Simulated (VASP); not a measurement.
**How U changes HoBi2IO4**

Aim: follow the moments and the gap of HoBi2IO4 as U grows. The start is a cell from a database of measured crystal structures.

Calculated with VASP 6.6.1; PBEsol, spin-polarised from a ferromagnetic start (one magnetic atom a cell); plane waves and PAW (Bi_d, Ho, I, O), in the first sound run; inputs show where later runs differ.

This is a report of a sequence of runs, with most program output left out.

### 1. The starting structure

Symmetry: P4/mmm, No. 123, tetragonal system. The conventional cell has a = 3.897 Å, b = 3.897 Å, c = 9.559 Å, α = 90.00°, β = 90.00°, γ = 90.00°. Bi has 4 O at 2.24 Å and 4 I at 3.60 Å nearest. Ho has 8 O at 2.37 Å nearest. Nearest to I lie 8 Bi at 3.60 Å. O has 2 Bi at 2.24 Å and 2 Ho at 2.37 Å nearest. Farther neighbours and most contacts between anions are not listed.

Coordinates:

```xyz
8
Lattice="3.8975 0.0000 0.0000 0.0000 3.8975 0.0000 0.0000 0.0000 9.5590" Properties=species:S:1:pos:R:3 pbc="T T T"
Bi    1.9487    1.9487    2.4700
Bi    1.9487    1.9487    7.0890
Ho    0.0000    0.0000    0.0000
I     0.0000    0.0000    4.7795
O     0.0000    1.9487    1.3574
O     1.9487    0.0000    1.3574
O     0.0000    1.9487    8.2016
O     1.9487    0.0000    8.2016
```

### 2. Series over U, U 0, J 0

U penalises partly filled orbitals; repeating the run over U shows how far moments and gap depend on it.

The input, INCAR:

```
SYSTEM = HoBi2IO4
PREC = Normal
ENCUT = 480
EDIFF = 1E-06
NELM = 150
ISMEAR = 0
SIGMA = 0.05
LREAL = .FALSE.
ALGO = Normal
GGA = PS
NBANDS = 48
ISPIN = 2
MAGMOM = 0 0 4 0 0 0 0 0
LASPH = .TRUE.
LMAXMIX = 6
AMIX = 0.2
BMIX = 1E-04
AMIX_MAG = 0.8
BMIX_MAG = 1E-04
LORBIT = 11
LWAVE = .FALSE.
LCHARG = .FALSE.
KPAR = 2
NEDOS = 1200
```

The input, POSCAR:

```
HoBi2IO4
1.0
    3.8975000000      0.0000000000      0.0000000000
    0.0000000000      3.8975000000      0.0000000000
    0.0000000000      0.0000000000      9.5590000000
Bi Ho I O
2 1 1 4
Direct
    0.5000000000      0.5000000000      0.2584000000
    0.5000000000      0.5000000000      0.7416000000
    0.0000000000      0.0000000000      0.0000000000
    0.0000000000      0.0000000000      0.5000000000
    0.0000000000      0.5000000000      0.1420000000
    0.5000000000      0.0000000000      0.1420000000
    0.0000000000      0.5000000000      0.8580000000
    0.5000000000      0.0000000000      0.8580000000
```

The input, KPOINTS:

```
Automatic mesh
0
Gamma
5 5 2
0 0 0
```

The projector-augmented-wave data sets are Bi_d, Ho, I and O (PBE family, release 64).

Run with:

```
> mpirun -np 2 vasp_std
```

The job ended after 4.1 min (2 MPI ranks of Intel Xeon Platinum 8375C at 2.90GHz (Ice Lake), shared host; peak memory 0.57 GiB; 8.1 min of CPU time).

The cell holds one magnetic atom, so no antiferromagnetic order fits into it. The gap is read on the k-mesh alone, so it is an upper bound where the band edges lie off the mesh. Without U or exact exchange the f electrons of Ho come out too delocalised, which can shrink the cell and pin f bands at the Fermi level. The PAW data sets were made with PBE, which is usual practice but a small mismatch for other functionals.

A gap read on the k-mesh alone can miss the band edges.

This step gave:

| Quantity | Value |
| --- | --- |
| electronic cycles | 38 |
| electrons | 82 |
| free energy (TOTEN) | -53.1824 eV |
| Fermi energy | 5.693 eV |
| moment of the cell, from the last line of the log | 4 μB |
| metallic | no |
| gap on the k-mesh | 0.6413 eV |
| least direct gap on the k-mesh | 0.6700 eV |

Spin moment in the PAW sphere by atom:

| atom | spin moment in the PAW sphere (μB) |
| --- | --- |
| Bi1 | 0.00 |
| Bi2 | 0.00 |
| Ho3 | 3.83 |
| I4 | 0.00 |
| O5 | 0.02 |
| O6 | 0.02 |
| O7 | 0.02 |
| O8 | 0.02 |

Force by atom:

| atom | x (eV/Å) | y (eV/Å) | z (eV/Å) | size |
| --- | --- | --- | --- | --- |
| Bi1 | 0.000 | 0.000 | -0.112 | 0.112 |
| Bi2 | 0.000 | 0.000 | 0.112 | 0.112 |
| Ho3 | 0.000 | 0.000 | 0.000 | 0.000 |
| I4 | 0.000 | 0.000 | 0.000 | 0.000 |
| O5 | 0.000 | 0.000 | 0.092 | 0.092 |
| O6 | 0.000 | 0.000 | 0.092 | 0.092 |
| O7 | 0.000 | 0.000 | -0.092 | 0.092 |
| O8 | 0.000 | 0.000 | -0.092 | 0.092 |

Energy at zero smearing: -53.18238 eV.

### 3. Series over U, U 2, J 0

This step: PBEsol, DFT+U (Ho f 2 eV), spin-polarised from a ferromagnetic start (one magnetic atom a cell); plane waves and PAW (Bi_d, Ho, I, O) (VASP 6.6.1).

INCAR: that of step 2 with these lines changed.

```diff
@@ -13,2 +13,8 @@
 MAGMOM = 0 0 4 0 0 0 0 0
+LDAU = .TRUE.
+LDAUTYPE = 2
+LDAUL = -1 3 -1 -1
+LDAUU = 0 2 0 0
+LDAUJ = 0 0 0 0
+LDAUPRINT = 1
 LASPH = .TRUE.
```

POSCAR is that of step 2.

KPOINTS is that of step 2.

Run with:

```
> mpirun -np 2 vasp_std
```

The job ended after 7.4 min (2 MPI ranks; peak memory 0.59 GiB; 15 min of CPU time).

DFT+U on an f shell has many metastable occupations, and no search among them was made.

Numbers from this step:

```
electronic cycles                                 : 84
free energy (TOTEN)                               : -52.7782 eV
Fermi energy                                      : 5.187 eV
moment of the cell, from the last line of the log : 4.000 μB
gap on the k-mesh                                 : 1.272 eV
least direct gap on the k-mesh                    : 1.605 eV
```

Spin moment in the PAW sphere by atom:

| atom | spin moment in the PAW sphere (μB) |
| --- | --- |
| Bi1 | 0.00 |
| Bi2 | 0.00 |
| Ho3 | 3.93 |
| I4 | 0.00 |
| O5 | 0.00 |
| O6 | 0.00 |
| O7 | 0.00 |
| O8 | 0.00 |

Force by atom:

| atom | x (eV/Å) | y (eV/Å) | z (eV/Å) | size |
| --- | --- | --- | --- | --- |
| Bi1 | 0.000 | 0.000 | -0.169 | 0.169 |
| Bi2 | 0.000 | 0.000 | 0.169 | 0.169 |
| Ho3 | 0.000 | 0.000 | 0.000 | 0.000 |
| I4 | 0.000 | 0.000 | 0.000 | 0.000 |
| O5 | 0.000 | 0.000 | 0.169 | 0.169 |
| O6 | 0.000 | 0.000 | 0.169 | 0.169 |
| O7 | 0.000 | 0.000 | -0.169 | 0.169 |
| O8 | 0.000 | 0.000 | -0.169 | 0.169 |

Energy at zero smearing: -52.77822 eV.

### 4. Series over U, U 3, J 0

This step: PBEsol, DFT+U (Ho f 3 eV), spin-polarised from a ferromagnetic start (one magnetic atom a cell); plane waves and PAW (Bi_d, Ho, I, O) (VASP 6.6.1).

INCAR: that of step 3 with these lines changed.

```diff
@@ -16,3 +16,3 @@
 LDAUL = -1 3 -1 -1
-LDAUU = 0 2 0 0
+LDAUU = 0 3 0 0
 LDAUJ = 0 0 0 0
```

POSCAR is that of step 3.

KPOINTS is that of step 3.

Run with:

```
> mpirun -np 2 vasp_std
```

Run time: 7.5 min. Hardware: 2 MPI ranks; peak memory 0.59 GiB.

Energy at zero smearing: -52.73920 eV.

The run ends at a pressure of -0.69 GPa, with forces up to 0.13 eV/Å.

### 5. Series over U, U 4, J 0.9

This step: PBEsol, DFT+U (Ho f 4 eV), spin-polarised from a ferromagnetic start (one magnetic atom a cell); plane waves and PAW (Bi_d, Ho, I, O) (VASP 6.6.1).

INCAR: that of step 4 with these lines changed.

```diff
@@ -14,6 +14,6 @@
 LDAU = .TRUE.
-LDAUTYPE = 2
+LDAUTYPE = 4
 LDAUL = -1 3 -1 -1
-LDAUU = 0 3 0 0
-LDAUJ = 0 0 0 0
+LDAUU = 0 4 0 0
+LDAUJ = 0 0.9 0 0
 LDAUPRINT = 1
```

POSCAR is that of step 4.

KPOINTS is that of step 4.

Run with:

```
> mpirun -np 2 vasp_std
```

It took 2.9 min on 2 MPI ranks; peak memory 0.58 GiB; 5.7 min of CPU time.

Energy at zero smearing: -53.49638 eV.

The run ends at a pressure of -0.97 GPa, with forces up to 0.11 eV/Å.

### 6. Series over U, U 8, J 0

This step: PBEsol, DFT+U (Ho f 8 eV), spin-polarised from a ferromagnetic start (one magnetic atom a cell); plane waves and PAW (Bi_d, Ho, I, O) (VASP 6.6.1).

INCAR: that of step 5 with these lines changed.

```diff
@@ -14,6 +14,6 @@
 LDAU = .TRUE.
-LDAUTYPE = 4
+LDAUTYPE = 2
 LDAUL = -1 3 -1 -1
-LDAUU = 0 4 0 0
-LDAUJ = 0 0.9 0 0
+LDAUU = 0 8 0 0
+LDAUJ = 0 0 0 0
 LDAUPRINT = 1
```

POSCAR is that of step 5.

KPOINTS is that of step 5.

Run with:

```
> mpirun -np 2 vasp_std
```

Elapsed: 4.3 min, on 2 MPI ranks; peak memory 0.59 GiB.

Energy at zero smearing: -52.68348 eV.

The run ends at a pressure of -2.60 GPa, with forces up to 0.082 eV/Å.

### 7. Summary

This step: DFT+U series, PBEsol; plane waves and PAW (VASP 6.6.1).

Derived from the runs above.

Energies at different U are not comparable. U series, by row:

| U (eV) | J (eV) | LDAUTYPE | start | energy (eV/atom) | mean moment (μB) | gap on the mesh (eV) | pressure (GPa) |
| --- | --- | --- | --- | --- | --- | --- | --- |
| 0 | 0 | - | fm | -6.648 | 3.826 | 0.6413 | -0.9949 |
| 2 | 0 | 2 | fm | -6.597 | 3.926 | 1.272 | -0.554 |
| 3 | 0 | 2 | fm | -6.592 | 3.935 | 1.456 | -0.6886 |
| 4 | 0.9 | 4 | fm | -6.687 | 3.922 | 1.459 | -0.9662 |
| 8 | 0 | 2 | fm | -6.585 | 3.948 | 1.446 | -2.602 |

### 8. What came out

| Quantity | Value |
| --- | --- |
| U = 0 eV, J = 0 eV, fm start | mean size of the moments 3.83 μB |
| U = 2 eV, J = 0 eV, fm start | mean size of the moments 3.93 μB |
| U = 3 eV, J = 0 eV, fm start | mean size of the moments 3.94 μB |
| U = 4 eV, J = 0.9 eV, fm start | mean size of the moments 3.92 μB |
| U = 8 eV, J = 0 eV, fm start | mean size of the moments 3.95 μB |

**Reading.** For the ferromagnetic start without J, from U = 0 to 8 eV the mean moment goes from 3.83 to 3.95 μB, the gap on the mesh from 0.64 to 1.45 eV, and the pressure goes from -1.0 to -2.6 GPa. A jump between neighbouring rows can also mean that the runs ended in different spin or orbital states. U acts inside the PAW spheres, so the same number means something else in a code with other projectors.

### Going back: the electronic cycle stopped too early

The electronic cycle of the single point in step 6 ended like this:

```text
DAV:  61    -0.526834622459E+02    0.93372E-04   -0.58299E-05  4296   0.241E-01    0.388E+00
DAV:  62    -0.526834799107E+02   -0.17665E-04   -0.47452E-05  3800   0.367E-02    0.388E+00
DAV:  63    -0.526834794417E+02    0.46890E-06   -0.16729E-06  2024   0.111E-02
```

It met EDIFF = 1e-06 eV while the density's residual, rms(c) in the last column, was still 0.39. EDIFF only tests the change in energy from one step to the next, and that can pause while the density is still moving.

The rerun has a tighter EDIFF. Changes to INCAR:

```diff
-EDIFF = 1E-06
+EDIFF = 1E-09
-NELM = 150
+NELM = 300
```

Started by `mpirun -np 2 vasp_std`, it ends with:

```text
DAV:  94    -0.526813585332E+02   -0.17881E-08   -0.96177E-10  1448   0.117E-03    0.728E-04
DAV:  95    -0.526813585317E+02    0.14879E-08   -0.69641E-10  1400   0.531E-04    0.356E-04
DAV:  96    -0.526813585308E+02    0.96043E-09   -0.78676E-10  1440   0.243E-04
   1 F= -.52681359E+02 E0= -.52681359E+02  d E =-.159581E-13  mag=     4.0000
```

The runs of the test:

| run | EDIFF (eV) | last rms(c) | energy (eV) | gap (eV) | pressure (GPa) | largest atomic moment (μB) | wall time |
| --- | --- | --- | --- | --- | --- | --- | --- |
| first run | 1e-06 | 3.9e-01 | -52.6835 | 1.446 | -2.60 | 3.948 | 4.3 min |
| the same again | 1e-06 | 1.2e-02 | -52.6814 | 1.458 | -0.96 | 3.948 | 5.2 min |
| test | 1e-08 | 4.0e-03 | -52.6814 | 1.458 | -0.95 | 3.948 | 5.8 min |
| rerun | 1e-09 | 3.6e-05 | -52.6814 | 1.458 | -0.95 | 3.948 | 5.6 min |

The last step of the series changes these results by at most 0.001 eV, 0.01 GPa and 0.001 μB, which is about how well the rerun is converged in this setting. The first run was on 2 MPI ranks of Intel Xeon Platinum 8375C at 2.90GHz (Ice Lake), shared host. The new runs used another build of VASP 6.6.1, on 2 MPI ranks of AMD EPYC (Zen 3) in a virtual machine, shared host.

Other runs of this study shared this setting, and were rerun too:

| run | quantity | first | rerun | wall time, on various hosts |
| --- | --- | --- | --- | --- |
| PBEsol+U single point, LDAUU 0 2 0 0 (step 3) | direct gap (eV) | 1.605 | 1.559 | 7.4 min (2 ranks) → 4.5 min (4 ranks) |
|  | largest force (eV/Å) | 0.169 | 0.144 |  |

The pressure goes from -2.60 to -0.95 GPa. These values supersede the first ones. Other numbers and conclusions above still rest on the first settings, and may be off too.

[Lines on the potential files, build, host, timing and source positions are cut from VASP's logs without a mark.]

[Logs are printed without paths, hosts, clocks, repeated set-up lines and the standing remarks that a program may print on its own settings, such as how far it seeks lower states.]

[Hosts, paths, dates, database ids (printed as entryN), source tags and the programs' standing remarks are cut or masked in the printed files.]

[Runs that stopped without an error message from VASP are left out.]

[In band tables of VASP the shares of atoms and orbitals are scaled to a sum of 1 inside the atoms' spheres.]
